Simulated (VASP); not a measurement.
A run of VASP 6.6.1 is set up as follows.

The input INCAR:

```
SYSTEM = Si3Ge
ALGO     = Normal         ! electronic algorithm
EDIFF    = 1E-6           ! SCF threshold, eV
EDIFFG   = -0.01          ! ionic threshold
ENCUT    = 600            ! plane-wave cutoff, eV
GGA      = PE             ! functional
IBRION   = 2              ! ionic algorithm
ISIF     = 3              ! what is computed and relaxed
ISMEAR   = 0              ! smearing method
LASPH    = .True.         ! aspherical terms in the spheres
LCHARG   = .False.        ! write CHGCAR
LREAL    = .False.        ! projectors in reciprocal space
LWAVE    = .False.        ! write WAVECAR
NELM     = 100            ! most SCF steps
NSW      = 100            ! ionic steps
PREC     = Accurate       ! precision mode
SIGMA    = 0.1            ! smearing width, eV
```

File KPOINTS:

```
k-points
0
Gamma
  21 21 6
  0 0 0
```

Contents of POSCAR:

```
Si3Ge
1.0
    2.6929235189      0.0000000000      0.0000000000
   -1.3464617595      2.3321401778      0.0000000000
    0.0000000000      0.0000000000     10.2716205743
Si Ge
3 1
Direct
    0.0000000000      0.0000000000      0.5000000000
    0.0000000000      0.0000000000      0.7421815813
    0.0000000000      0.0000000000      0.2578184187
    0.0000000000      0.0000000000      0.0000000000
```

Potentials or basis: VASP PAW PBE potentials, release 64 (Si, Ge_d).

Launch:

```console
$ cat potpaw_PBE.64/Si/POTCAR potpaw_PBE.64/Ge_d/POTCAR > POTCAR
$ mpirun -np 1 vasp_std > vasp.out
```

Question: Estimate the space group after relaxing (to 0.05 Å).

Answer: P6/mmm (No. 191).

Question: Estimate the relaxed cell.

Answer: a = 2.714 Å, b = 2.714 Å, c = 10.108 Å, α = 90.00°, β = 90.00°, γ = 120.00°.

Question: What does it give for the relaxed volume?

Answer: 16.12 Å³/atom.

Step by step:
| step | energy change (eV) | largest force (eV/Å) | pressure (GPa) | volume (Å³) |
| --- | --- | --- | --- | --- |
| 1 | 0.0000 | 0.0291 | -1.00 | 64.51 |
| 2 | -0.0126 | 0.1598 | 1.60 | 63.55 |
| 3 | -0.0175 | 0.1019 | 1.03 | 63.89 |
| 4 | -0.0175 | 0.1055 | 1.05 | 63.87 |
| 5 | -0.0200 | 0.0764 | -0.03 | 64.65 |
| 6 | -0.0203 | 0.0831 | 0.09 | 64.46 |
| 7 | -0.0203 | 0.0841 | 0.31 | 64.44 |
| 8 | -0.0203 | 0.0836 | 0.12 | 64.45 |
| 9 | -0.0210 | 0.0332 | -0.09 | 64.62 |
| 10 | -0.0210 | 0.0336 | -0.11 | 64.62 |
| 11 | -0.0212 | 0.0194 | 0.02 | 64.56 |
| 12 | -0.0212 | 0.0140 | 0.05 | 64.54 |
| 13 | -0.0213 | 0.0032 | 0.09 | 64.50 |

The PBE cell relaxation behind this (4 atoms in its input) took 13 min of wall time on one MPI rank of AMD EPYC 9R45 (Zen 5). The host was shared, so the time is rough.

A second look at the settings:

There is a warning in the output of the VASP run above:

```
Your highest band is occupied at some k-points! Unless you are
performing a calculation for an insulator or semiconductor, without
unoccupied bands, you have included TOO FEW BANDS!! Please increase
the parameter NBANDS in file INCAR to ensure that the highest band
is unoccupied at all k-points. It is always recommended to include
a few unoccupied bands to accelerate the convergence of
molecular-dynamics runs (even for insulators or semiconductors),
since the presence of unoccupied bands improves wavefunction
prediction and helps to suppress 'band-crossings'.
```

With 17 bands the highest one wasn't always empty. A run without an empty band can't tell whether further states should be occupied, and if they should, its results are off.

So the calculation was run again with this line in the INCAR, all else as before:

```
NBANDS = 24
```

The warning no longer appears.

|  | first run | second run |
| --- | --- | --- |
| relaxed volume per atom (Å³) | 16.12 | 16.10 |
| relaxed length of the first cell vector (Å) | 2.714 | 2.713 |
| relaxed length of the third cell vector (Å) | 10.108 | 10.100 |

Here the values hardly move, which could only be known by checking.

Both runs used VASP 6.6.1, the later one in a build with local bug fixes. The second took 16 min on one core of an Intel Xeon Platinum 8375C, on a shared host.
